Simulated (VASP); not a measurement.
The system is MgO.

```
CELL_PARAMETERS angstrom
0.00000 2.13515 2.13515
2.13515 0.00000 2.13515
2.13515 2.13515 0.00000
ATOMIC_POSITIONS crystal
Mg 0.00000 0.00000 0.00000
O 0.50585 0.50585 0.49415
```

This cell differs from its parent crystal: all O atoms moved +0.025 Å, as atom 2 along Cartesian [0 0 1].

Base run:

- Program: VASP 6.6.1
- Functional: LDA
- Potentials or basis: VASP PAW LDA potentials, release 64 (Mg, O)
- Cutoff: 520 eV
- k mesh: 10 × 10 × 10
- Occupations: gaussian, width 0.05 eV
- Spin: no spin polarisation

Its results: band gap on the k mesh 4.27 eV, direct; pressure -13.2 GPa; largest force 0.102 eV/Å.

Question: The run is repeated on the same cell with these changes: potentials or basis from VASP PAW LDA potentials, release 64 (Mg, O) to VASP PAW LDA potentials, release 64 (Mg_sv, O); cutoff from 520 eV to 600 eV; further incar settings from ALGO = Normal; EDIFF = 1e-06; NBANDS = 11 to ALGO = Normal; EDIFF = 1e-06; NBANDS = 15; valence electrons from 8 to 16. What comes out?

Answer: Band gap on the k mesh 4.29 eV, direct; pressure -11.4 GPa; largest force 0.104 eV/Å.

Caveats: the cutoff is under 1.25 times the usual one of these potentials, so pressure, stress and relaxed cells hold a basis-set (Pulay) error (some runs).


Follow-up:

A setting needs another look in one of the VASP runs behind these results (MgO, LDA, 10×10×10 mesh, Mg_sv). ENCUT = 600 eV leaves little margin over the default cutoff (ENMAX) of the Mg_sv potential. An incomplete basis shows most in the stress, where it acts as a false pressure (Pulay stress), and so also in a relaxed cell. The usual choice for stresses is about 1.3 times the largest ENMAX.

So the calculation was run again with this line in the INCAR, and nothing else changed:

```
ENCUT = 650
```

|  | first run | second run |
| --- | --- | --- |
| pressure (GPa) | -11.39 | -11.73 |
| gap on the k mesh (eV) | 4.29 | 4.29 |
| largest force on an atom (eV/Å) | 0.104 | 0.104 |

With the change the pressure falls by 0.34 GPa. As far as this setting goes, the second run's values are the better ones. The other settings and the input cell are as before, and weren't tested.

Both runs used VASP 6.6.1, the later one in a build with local bug fixes that don't change this comparison. The second took 15 s on one core of an Intel Xeon 6975P-C, on a shared host.

The runs were started with `mpirun -np 1 vasp_std > vasp.out`.
